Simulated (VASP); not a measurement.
# PbS (Galena) (Fm-3m) in VASP: a series of runs, part 2 of 2

VASP 6.6.1.

### 3 G0W0 quasiparticle levels, PBE

POSCAR reads:

```
PbS
1.0
    0.0000000000      2.9657500000      2.9657500000
    2.9657500000      0.0000000000      2.9657500000
    2.9657500000      2.9657500000      0.0000000000
Pb S
1 1
Direct
    0.0000000000      0.0000000000      0.0000000000
    0.5000000000      0.5000000000      0.5000000000
```

INCAR.step1 reads:

```
ALGO = Normal
EDIFF = 1E-8
ENCUT = 450
GGA = PE
ISMEAR = 0
LASPH = T
LCHARG = F
LREAL = F
LWAVE = T
NELM = 100
PREC = Accurate
SIGMA = 0.01
```

INCAR.step2 reads:

```
ALGO = Exact
EDIFF = 1E-8
ENCUT = 450
GGA = PE
ISMEAR = 0
ISTART = 1
LASPH = T
LCHARG = F
LOPTICS = T
LREAL = F
LWAVE = T
NBANDS = 129
NELM = 1
PREC = Accurate
SIGMA = 0.01
```

INCAR.step3 reads:

```
ALGO = EVGW0
EDIFF = 1E-8
ENCUT = 450
ENCUTGW = 100
GGA = PE
ISMEAR = 0
ISTART = 1
LASPH = T
LCHARG = F
LREAL = F
LWAVE = F
NBANDS = 129
NBANDSGW = 19
NELMGW = 1
NOMEGA = 50
PREC = Accurate
PRECFOCK = Fast
SIGMA = 0.01
```

KPOINTS reads:

```
k-points
0
Gamma
  6 6 6
```

Potentials or basis: VASP PAW PBE potentials, release 64 (Pb_d_GW, S_GW).

Command:

```console
$ cat potpaw_PBE.64/Pb_d_GW/POTCAR potpaw_PBE.64/S_GW/POTCAR > POTCAR
$ cp INCAR.step1 INCAR
$ mpirun -np 1 vasp_std > vasp.out
$ cp INCAR.step2 INCAR
$ mpirun -np 1 vasp_std > vasp.out
$ cp INCAR.step3 INCAR
$ mpirun -np 1 vasp_std > vasp.out
```

OUTCAR:

```text
EDIFF = 1E-8
   ENCUT = 450
   ENCUTGW = 100
   GGA = PE
   ISMEAR = 0
   ISTART = 1
   LASPH = T
   LREAL = F
   NELMGW = 1
   PREC = Accurate
   PRECFOCK = Fast

 ion  position               nearest neighbor table
   1  0.000  0.000  0.000-
   2  0.500  0.500  0.500-

  LATTYP: Found a face centered cubic cell.
 ALAT       =     5.9315000000

  Lattice vectors:

 A1 = (   0.0000000000,   2.9657500000,   2.9657500000)
 A2 = (   2.9657500000,   0.0000000000,   2.9657500000)
 A3 = (   2.9657500000,   2.9657500000,   0.0000000000)

Analysis of symmetry for initial positions (statically):
=====================================================================
 Subroutine PRICEL returns:
 Original cell was already a primitive cell.

 Routine SETGRP: Setting up the symmetry group for a
 face centered cubic supercell.
[... 127 lines left out ...]
   IALGO  =     38    algorithm
   IMIX   =      4    mixing-type and parameters
     AMIX     =   0.40;   BMIX     =  1.00
     AMIX_MAG =   1.60;   BMIX_MAG =  1.00
  volume/ion in A,a.u.               =      26.09       176.04
  Fermi-wavevector in a.u.,A,eV,Ry     =   1.227640  2.319904 20.505355  1.507101
  Thomas-Fermi vector in A             =   2.362596
   LORBIT       =      0    0 simple, 1 ext, 2 COOP (PROOUT), +10 PAW based schemes
   GGA     = PE    functional components
   LHFCALC =     T    Hartree Fock is set to
   PRECFOCK=fast      Normal, Fast or Accurate (Low or Medium for compatibility)
   ENCUT4O =  -1.0   cutoff for four orbital integrals eV
   NKREDX  =     1    reduce k-point grid by
   NKREDY  =     1    reduce k-point grid by
   NKREDZ  =     1    reduce k-point grid by
   AEXX    =    1.0000 exact exchange contribution
   HFSCREEN=    0.0000 screening length (either q_TF or 0.3 A-1)
   HFSCREENC=   0.0000 screening length for correlation (either q_TF or 0.3 A-1)
   ENCUTFOCK=  -1.0 apply spherical cutoff to Coloumb kernel
   IVDW    =     0    specifies the selected vdW correction
   LEPSILON=     F    determine dielectric tensor
   LRPA    =     F    only Hartree local field effects (RPA)
   LRPAFORCE           =     F    calculate RPA forces
   ENCUTGW             = 100.0    cutoff for response function in eV
   ENCUTGWSOFT         =  80.0    soft cutoff for Coulomb kernel in GW response function in eV
   ENCUTLF             =  -1.0    cutoff for local field effects
   NELMGW              =     1    number of iterations in solving QP/BSE equation
   NELMHF              =     1    number of iterations in the inner HF iteration
   NKREDLFX            =     1    NKREDLFY  =   1   NKREDLFZ  =   1
 non-spin polarized calculation
 Gauss-broadening in eV      SIGMA  =   0.01
  energy-cutoff  :      450.00
  volume of cell :       52.17
 maximum number of plane-waves:      1158
 NGX is ok and might be reduce to    30
  NGX = 18; NGY = 18; NGZ = 18
   NGX = 15   NGY = 15   NGZ = 15
 maximum number of plane-waves:       127
 NGX is ok and might be reduce to    18

 QP shifts <psi_nk| G(iteration)W_0 |psi_nk>: iteration 1
 for sc-GW calculations column KS-energies equals QP-energies in previous step
 and V_xc(KS)=  KS-energies - (<T + V_ion + V_H > + <T+V_H+V_ion>^1  + <V_x>^1)

 k-point   1 :       0.0000    0.0000    0.0000
  band No.  KS-energies  QP-energies   sigma(KS)   V_xc(KS)     V^pw_x(r,r')   Z            occupation Imag(sigma)

      1    -135.6646    -162.6522     -29.1207       5.4614     -36.1620       0.7804       2.0000       1.1922
      2     -13.0007     -21.7309     -20.7489      -9.8448     -25.2159       0.8006       2.0000       1.0395
      3     -13.0007     -21.7309     -20.7489      -9.8448     -25.2159       0.8006       2.0000       1.0395
      4     -13.0007     -21.7309     -20.7489      -9.8448     -25.2159       0.8006       2.0000       1.0395
      5     -12.9841     -21.7281     -20.8026      -9.8854     -25.3291       0.8009       2.0000       1.0649
      6     -12.9841     -21.7281     -20.8026      -9.8854     -25.3291       0.8009       2.0000       1.0649
[... 343 lines left out ...]
      5     -12.9620     -21.7250     -20.7968      -9.8534     -25.2624       0.8008       2.0000       1.0357
      6     -12.9392     -21.7249     -20.8298      -9.8601     -25.2937       0.8009       2.0000       1.0319
[... 11 lines left out ...]
     18      15.8691      17.0287      -9.2644     -10.6565      -4.2114       0.8329       0.0000      -1.2130
     19      16.8116      17.7930      -9.9800     -11.1482      -4.9236       0.8401       0.0000      -1.2411
```

OUTCAR.step1:

```text
EDIFF = 1E-8
   ENCUT = 450
   GGA = PE
   ISMEAR = 0
   LASPH = T
[... 499 lines left out ...]
 -----------------------------------------------------------------------------------
      0.00000      0.00000      0.00000         0.000000      0.000000      0.000000
      2.96575      2.96575      2.96575        -0.000000     -0.000000     -0.000000
 -----------------------------------------------------------------------------------
    total drift:                               -0.000000      0.000000      0.000000

  FREE ENERGIE OF THE ION-ELECTRON SYSTEM (eV)
  ---------------------------------------------------
  free  energy   TOTEN  =        -8.7514400116 eV

  energy  without entropy=       -8.7514400116  energy(sigma->0) =       -8.75144001
```

Run time: 17 min. Hardware: 1 thread of Intel Xeon 6975P-C (Granite Rapids), shared host; peak memory 0.9 GiB.

Results:

```
Band gap on the k mesh, mean-field level : 0.36 eV, direct
Quasiparticle gap                        : 1.21 eV
Least direct quasiparticle gap           : 1.21 eV
```

Mean-field levels at points of the mesh, in eV from the valence-band top:
| k point | band 8 | band 9 | band 10 | band 11 | band 12 | band 13 | band 14 | band 15 |
| --- | --- | --- | --- | --- | --- | --- | --- | --- |
| (0.00, 0.00, 0.00) | -6.04 | -2.18 | -2.18 | -2.18 | 5.21 | 5.21 | 5.21 | 6.71 |
| (0.50, 0.00, 0.00) | -8.85 | -1.78 | -1.78 | 0.00 | 0.36 | 1.96 | 1.96 | 8.67 |
| (0.50, 0.50, 0.00) | -7.21 | -5.20 | -3.44 | -3.44 | 3.86 | 5.57 | 5.68 | 5.68 |

Caveat: screening cutoff and mesh are small and nothing is extrapolated, so the quasiparticle values aren't converged; spin-orbit coupling is left out, which as a rule narrows the gap of such compounds by several tenths of an eV. A k mesh can miss the band edges.

### 4 G0W0 quasiparticle levels, PBE

POSCAR is that of step 3.

INCAR.step1 reads:

```
SYSTEM = PbS
  ALGO = Fast
  EDIFF = 1E-8
  ENCUT = 450
  GGA = PE
  ISMEAR = 0
  LASPH = .TRUE.
  LCHARG = .FALSE.
  LREAL = .FALSE.
  LWAVE = .TRUE.
  NELM = 80
  PREC = Accurate
  SIGMA = 0.01
```

INCAR.step2 reads:

```
SYSTEM = PbS
  ALGO = Exact
  EDIFF = 1E-8
  ENCUT = 450
  GGA = PE
  ISMEAR = 0
  ISTART = 1
  LASPH = .TRUE.
  LCHARG = .FALSE.
  LOPTICS = .TRUE.
  LREAL = .FALSE.
  LWAVE = .TRUE.
  NBANDS = 479
  NELM = 1
  PREC = Accurate
  SIGMA = 0.01
```

INCAR.step3 reads:

```
SYSTEM = PbS
  ALGO = EVGW0
  EDIFF = 1E-8
  ENCUT = 450
  ENCUTGW = 250
  GGA = PE
  ISMEAR = 0
  ISTART = 1
  LASPH = .TRUE.
  LCHARG = .FALSE.
  LREAL = .FALSE.
  LWAVE = .FALSE.
  NBANDS = 479
  NBANDSGW = 19
  NELMGW = 1
  NOMEGA = 50
  PREC = Accurate
  PRECFOCK = Fast
  SIGMA = 0.01
```

KPOINTS reads:

```
k-points
0
G
  4 4 4
  0 0 0
```

Potentials or basis: VASP PAW PBE potentials, release 64 (Pb_d_GW, S_GW).

Command:

```console
$ cat potpaw_PBE.64/Pb_d_GW/POTCAR potpaw_PBE.64/S_GW/POTCAR > POTCAR
$ cp INCAR.step1 INCAR
$ mpirun -np 1 vasp_std > vasp.out
$ cp INCAR.step2 INCAR
$ mpirun -np 1 vasp_std > vasp.out
$ cp INCAR.step3 INCAR
$ mpirun -np 1 vasp_std > vasp.out
```

OUTCAR:

```text
SYSTEM = PbS
   EDIFF = 1E-8
   ENCUT = 450
   ENCUTGW = 250
   GGA = PE
   ISMEAR = 0
   ISTART = 1
   LASPH = .TRUE.
   LREAL = .FALSE.
   NELMGW = 1
   PREC = Accurate
   PRECFOCK = Fast

 ion  position               nearest neighbor table
   1  0.000  0.000  0.000-
   2  0.500  0.500  0.500-

  LATTYP: Found a face centered cubic cell.
 ALAT       =     5.9315000000

  Lattice vectors:

 A1 = (   0.0000000000,   2.9657500000,   2.9657500000)
 A2 = (   2.9657500000,   0.0000000000,   2.9657500000)
 A3 = (   2.9657500000,   2.9657500000,   0.0000000000)

Analysis of symmetry for initial positions (statically):
=====================================================================
 Subroutine PRICEL returns:
 Original cell was already a primitive cell.

 Routine SETGRP: Setting up the symmetry group for a
 face centered cubic supercell.

 Subroutine GETGRP returns: Found 48 space group operations
 (whereof 48 operations were pure point group operations)
 out of a pool of 48 trial point group operations.

The static configuration has the point symmetry O_h .

Analysis of symmetry for dynamics (positions and initial velocities):
=====================================================================
 Subroutine PRICEL returns:
 Original cell was already a primitive cell.

 Routine SETGRP: Setting up the symmetry group for a
 face centered cubic supercell.

 Subroutine GETGRP returns: Found 48 space group operations
 (whereof 48 operations were pure point group operations)
 out of a pool of 48 trial point group operations.

The dynamic configuration has the point symmetry O_h .

 Subroutine INISYM returns: Found 48 space group operations
 (whereof 48 operations are pure point group operations),
 and found     1 'primitive' translations

----------------------------------------------------------------------------------------

                                     Primitive cell

  volume of cell :      52.1715

  direct lattice vectors                    reciprocal lattice vectors
     0.000000000  2.965750000  2.965750000    -0.168591419  0.168591419  0.168591419
     2.965750000  0.000000000  2.965750000     0.168591419 -0.168591419  0.168591419
     2.965750000  2.965750000  0.000000000     0.168591419  0.168591419 -0.168591419

  length of vectors
     4.194203873  4.194203873  4.194203873     0.292008903  0.292008903  0.292008903

  position of ions in fractional coordinates (direct lattice)
     0.000000000  0.000000000  0.000000000
     0.500000000  0.500000000  0.500000000

  ion indices of the primitive-cell ions
   primitive index   ion index
                 1           1
                 2           2

----------------------------------------------------------------------------------------

 KPOINTS: k-points

Automatic generation of k-mesh.
 Grid dimensions read from file:
 generate k-points for:    4    4    4

 Generating k-lattice:

  Cartesian coordinates                     Fractional coordinates (reciprocal lattice)
    -0.042147855  0.042147855  0.042147855     0.250000000  0.000000000  0.000000000
     0.042147855 -0.042147855  0.042147855     0.000000000  0.250000000  0.000000000
     0.042147855  0.042147855 -0.042147855     0.000000000  0.000000000  0.250000000

  Length of vectors
     0.073002226  0.073002226  0.073002226

  Shift w.r.t. Gamma in fractional coordinates (k-lattice)
     0.000000000  0.000000000  0.000000000

 Subroutine IBZKPT returns following result:
 ===========================================

 Found      8 irreducible k-points:

 Following reciprocal coordinates:
            Coordinates               Weight
  0.000000  0.000000  0.000000      1.000000
  0.250000  0.000000  0.000000      8.000000
  0.500000  0.000000  0.000000      4.000000
  0.250000  0.250000  0.000000      6.000000
  0.500000  0.250000  0.000000     24.000000
 -0.250000  0.250000  0.000000     12.000000
  0.500000  0.500000  0.000000      3.000000
 -0.250000  0.500000  0.250000      6.000000
   k-points           NKPTS =      8   k-points in BZ     NKDIM =     64   number of bands    NBANDS=    479
   number of dos      NEDOS =    301   number of ions     NIONS =      2
   total plane-waves  NPLWV =  27000
   dimension x,y,z NGX =    30 NGY =   30 NGZ =   30
   dimension x,y,z NGXF=    60 NGYF=   60 NGZF=   60
   ions per type =               1   1
   NGX,Y,Z   is equivalent  to a cutoff of  11.89, 11.89, 11.89 a.u.
   NGXF,Y,Z  is equivalent  to a cutoff of  23.78, 23.78, 23.78 a.u.
 SYSTEM =  PbS
   PREC   = accura    normal or accurate (medium, high low for compatibility)
   ISTART =      1    job   : 0-new  1-cont  2-samecut
   ICHARG =      0    charge: 1-file 2-atom 10-const
   ISPIN  =      1    spin polarized calculation?
   LNONCOLLINEAR =      F non collinear calculations
   LSORBIT =      F    spin-orbit coupling
   LASPH  =      T    aspherical Exc in radial PAW
   ENCUT  =  450.0 eV  33.07 Ry    5.75 a.u.   7.25  7.25  7.25*2*pi/ulx,y,z
   NELM   =     60;   NELMIN=  2; NELMDL=  0     # of ELM steps
   EDIFF  = 0.1E-07   stopping-criterion for ELM
   LREAL  =      F    real-space projection
   EDIFFG = 0.1E-06   stopping-criterion for IOM
   NSW    =      0    number of steps for IOM
   IBRION =     -1    ionic relax: 0-MD 1-quasi-New 2-CG
   NFREE  =      0    steps in history (QN), initial steepest desc. (CG)
   ISIF   =      0    stress and relaxation
   ISYM   =      3    0-nonsym 1-usesym 2-fastsym
   POTIM  = 0.5000    time-step for ionic-motion
   TEBEG  =    0.0;   TEEND  =   0.0 temperature during run
   PSTRESS=    0.0 pullay stress
   NELECT =      22.0000    total number of electrons
   NUPDOWN=      -1.0000    fix difference up-down
   EMIN   =  10.00;   EMAX   =-10.00  energy-range for DOS
   EFERMI =   0.00;   METHOD = LEGACY
   ISMEAR =     0;   SIGMA  =   0.01  broadening in eV -4-tet -1-fermi 0-gaus
   EFERMI_NEDOS =   21; number of points for ismear=-14 and -15
   IALGO  =     38    algorithm
   IMIX   =      4    mixing-type and parameters
     AMIX     =   0.40;   BMIX     =  1.00
     AMIX_MAG =   1.60;   BMIX_MAG =  1.00
  volume/ion in A,a.u.               =      26.09       176.04
  Fermi-wavevector in a.u.,A,eV,Ry     =   1.227640  2.319904 20.505355  1.507101
  Thomas-Fermi vector in A             =   2.362596
   LORBIT       =      0    0 simple, 1 ext, 2 COOP (PROOUT), +10 PAW based schemes
   GGA     = PE    functional components
   LHFCALC =     T    Hartree Fock is set to
   PRECFOCK=fast      Normal, Fast or Accurate (Low or Medium for compatibility)
   ENCUT4O =  -1.0   cutoff for four orbital integrals eV
   NKREDX  =     1    reduce k-point grid by
   NKREDY  =     1    reduce k-point grid by
   NKREDZ  =     1    reduce k-point grid by
   AEXX    =    1.0000 exact exchange contribution
   HFSCREEN=    0.0000 screening length (either q_TF or 0.3 A-1)
   HFSCREENC=   0.0000 screening length for correlation (either q_TF or 0.3 A-1)
   ENCUTFOCK=  -1.0 apply spherical cutoff to Coloumb kernel
   IVDW    =     0    specifies the selected vdW correction
   LEPSILON=     F    determine dielectric tensor
   LRPA    =     F    only Hartree local field effects (RPA)
   LRPAFORCE           =     F    calculate RPA forces
   ENCUTGW             = 250.0    cutoff for response function in eV
   ENCUTGWSOFT         = 200.0    soft cutoff for Coulomb kernel in GW response function in eV
   ENCUTLF             =  -1.0    cutoff for local field effects
   NELMGW              =     1    number of iterations in solving QP/BSE equation
   NELMHF              =     1    number of iterations in the inner HF iteration
   NKREDLFX            =     1    NKREDLFY  =   1   NKREDLFZ  =   1
 non-spin polarized calculation
 Gauss-broadening in eV      SIGMA  =   0.01
  energy-cutoff  :      450.00
  volume of cell :       52.17
 maximum number of plane-waves:      1158
 NGX is ok and might be reduce to    30
  NGX = 16; NGY = 16; NGZ = 16
   NGX = 15   NGY = 15   NGZ = 15
 maximum number of plane-waves:       483

 QP shifts <psi_nk| G(iteration)W_0 |psi_nk>: iteration 1
 for sc-GW calculations column KS-energies equals QP-energies in previous step
 and V_xc(KS)=  KS-energies - (<T + V_ion + V_H > + <T+V_H+V_ion>^1  + <V_x>^1)

 k-point   1 :       0.0000    0.0000    0.0000
  band No.  KS-energies  QP-energies   sigma(KS)   V_xc(KS)     V^pw_x(r,r')   Z            occupation Imag(sigma)

      1    -135.6636    -162.3802     -28.7111       5.4614     -36.1653       0.7818       2.0000       1.6652
      2     -13.0011     -21.9630     -21.0641      -9.8451     -25.2157       0.7988       2.0000       1.0388
      3     -13.0011     -21.9630     -21.0641      -9.8451     -25.2157       0.7988       2.0000       1.0388
      4     -13.0011     -21.9630     -21.0641      -9.8451     -25.2157       0.7988       2.0000       1.0388
      5     -12.9846     -21.9596     -21.1187      -9.8855     -25.3285       0.7990       2.0000       1.0619
      6     -12.9846     -21.9596     -21.1187      -9.8855     -25.3285       0.7990       2.0000       1.0619
[... 11 lines left out ...]
     18      12.4312      12.6246      -6.2914      -6.5204      -1.7622       0.8446       0.0000      -0.8886
     19      12.8416      13.1342      -9.7412     -10.0935      -5.1761       0.8303       0.0000      -0.8656

 k-point   2 :       0.2500    0.0000    0.0000
  band No.  KS-energies  QP-energies   sigma(KS)   V_xc(KS)     V^pw_x(r,r')   Z            occupation Imag(sigma)

      1    -135.6635    -162.4159     -28.7110       5.4618     -36.1652       0.7829       2.0000       1.6651
      2     -13.0044     -21.9685     -21.0823      -9.8714     -25.2784       0.7996       2.0000       1.0646
      3     -13.0044     -21.9685     -21.0823      -9.8714     -25.2784       0.7996       2.0000       1.0646
      4     -12.9990     -21.9644     -21.0622      -9.8445     -25.2152       0.7992       2.0000       1.0413
      5     -12.9738     -21.9611     -21.1145      -9.8662     -25.2863       0.7990       2.0000       1.0461
      6     -12.9738     -21.9611     -21.1145      -9.8662     -25.2863       0.7990       2.0000       1.0461
[... 129 lines left out ...]
 k-point   8 :      -0.2500    0.5000    0.2500
  band No.  KS-energies  QP-energies   sigma(KS)   V_xc(KS)     V^pw_x(r,r')   Z            occupation Imag(sigma)

      1    -135.6639    -162.3784     -28.7103       5.4599     -36.1646       0.7818       2.0000       1.6650
      2     -13.0971     -21.7958     -20.8581      -9.9654     -25.2060       0.7986       2.0000       1.1722
      3     -12.9841     -21.9620     -21.0939      -9.8623     -25.2682       0.7993       2.0000       1.0514
      4     -12.9841     -21.9620     -21.0939      -9.8623     -25.2682       0.7993       2.0000       1.0514
      5     -12.9841     -21.9620     -21.0939      -9.8623     -25.2682       0.7993       2.0000       1.0514
      6     -12.9395     -21.9558     -21.1455      -9.8604     -25.2910       0.7990       2.0000       1.0309
[... 11 lines left out ...]
     18      15.8663      16.7378      -9.6085     -10.6592      -4.2099       0.8294       0.0000      -1.2155
     19      16.5352      17.1358     -10.4522     -11.1693      -5.0304       0.8375       0.0000      -1.2183
```

Run time: 43 min. Hardware: 1 thread of AMD EPYC 7R13 (Zen 3), shared host; peak memory 1.1 GiB.

Results:

- Band gap on the k mesh, mean-field level: 0.36 eV, direct
- Quasiparticle gap: 1.39 eV
- Least direct quasiparticle gap: 1.39 eV

Mean-field levels at points of the mesh, in eV from the valence-band top:
```tsv
k point	band 7	band 8	band 9	band 10	band 11	band 12	band 13	band 14	band 15
(0.00, 0.00, 0.00)	-13.60	-6.04	-2.17	-2.17	-2.17	5.21	5.21	5.21	6.71
(0.50, 0.00, 0.00)	-12.36	-8.85	-1.78	-1.78	0.00	0.36	1.96	1.96	8.66
(0.50, 0.50, 0.00)	-11.92	-7.21	-5.20	-3.44	-3.44	3.86	5.57	5.68	5.68
```

Caveat: the k mesh is coarse (spacing up to 0.46 Å⁻¹), so the values aren't converged; screening cutoff and mesh are small and nothing is extrapolated, so the quasiparticle values aren't converged; spin-orbit coupling is left out, which as a rule narrows the gap of such compounds by several tenths of an eV. A k mesh can miss the band edges.

Follow-up:

There is a warning in the output of some of the VASP runs behind these results:

```
Automatic setting of frequency mesh for GW failed. Frequency mesh
properly not suitable for determining QP energies. Consider
increasing number of kpoints.
```

The frequency grid is too coarse. The warning speaks of k-points, but it appears when OMEGAMAX/NOMEGA is more than about half the Kohn–Sham gap, and a denser frequency grid ends it on the same k mesh.

The runs in the next table were repeated with the change shown and all else as before, and then once more to test whether that is enough. The warning no longer appears. No other runs are compared here.

| run | change | quantity | first run | second run | third run |
| --- | --- | --- | --- | --- | --- |
| PbS, PBE, 4×4×4 mesh | NOMEGA 50 → 192, OMEGAMAX default → 30, then NOMEGA 288 | quasiparticle gap (eV) | 1.39 | 0.73 | 0.72 |
| PbS, PBE, 6×6×6 mesh | NOMEGA 50 → 192, OMEGAMAX default → 30, then NOMEGA 288 | quasiparticle gap (eV) | 1.21 | 0.63 | 0.62 |

The first change moves the values by up to 0.66 eV, and the next by up to 0.01 eV, which is a guide to the uncertainty that this setting still leaves. The k mesh, the bands and the response cutoff are unchanged, so this says nothing about their convergence.

All runs used VASP 6.6.1, the later ones in a build with local bug fixes that don't change this comparison. The second runs took 16 min to 22 min each on one core of an Intel Xeon, on a shared host.
